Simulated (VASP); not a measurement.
The system is MgO.

```
Mg O
1.0
     2.10850    2.10850    0.00000
    -2.10850    2.10850    0.00000
     0.00000    2.10850    2.10850
Mg O
1 1
Direct
  0.00000 0.00000 0.00000
  0.50000 0.50000 0.00000
```

```yaml
Program: VASP 6.6.1
Task: relaxation of cell and atoms
Functional: LDA
Potentials_or_basis: VASP PAW LDA potentials, release 64 (Mg_sv, O)
Cutoff: 600 eV
k_mesh: 14 × 14 × 14
Occupations: fermi-dirac, width 0.05 eV
Spin: no spin polarisation
```

At the start: pressure -6.3 GPa; volume 9.37 Å³/atom.

Q: How do energy, volume and symmetry change on relaxing?

A: Over 3 steps the energy falls by 7.3 meV/atom and the volume is 9.01 Å³/atom (-3.9 %); space group Fm-3m (No. 225, to 0.05 Å).

The path:
| step | energy change (eV) | largest force (eV/Å) | pressure (GPa) | volume (Å³) |
| --- | --- | --- | --- | --- |
| 1 | 0.0000 | 0.0000 | -6.30 | 18.75 |
| 2 | -0.0127 | 0.0000 | 2.49 | 17.77 |
| 3 | -0.0147 | 0.0000 | 0.00 | 18.02 |

Final structure:
```
CELL_PARAMETERS angstrom
2.08090 2.08090 0.00000
-2.08090 2.08090 0.00000
0.00000 2.08090 2.08090
ATOMIC_POSITIONS crystal
Mg 0.00000 0.00000 0.00000
O 0.50000 0.50000 0.00000
```

Caveat: the cutoff is under 1.25 times the usual one of these potentials, so pressure, stress and relaxed cells hold a basis-set (Pulay) error.

A second look at the settings:

There is a fault in the input of the VASP run above. ENCUT = 600 eV leaves little margin over the default cutoff (ENMAX) of the Mg_sv potential. An incomplete basis shows most in the stress, where it acts as a false pressure (Pulay stress), and so also in a relaxed cell. The usual choice for stresses is about 1.3 times the largest ENMAX.

So the calculation was run again with this line in the INCAR, all else as before:

```
ENCUT = 650
```

|  | first run | second run |
| --- | --- | --- |
| relaxed volume per atom (Å³) | 9.01 | 8.99 |

Here the values hardly move, which could only be known by checking.

Both runs used VASP 6.6.1, the later one in a build with local bug fixes that don't change this comparison. The second took 26 s on one core of an Intel Xeon 6975P-C, on a shared host.

The run was launched with:

```sh
cat potpaw_LDA.64/Mg_sv/POTCAR potpaw_LDA.64/O/POTCAR > POTCAR
mpirun -np 1 vasp_std > vasp.out
```
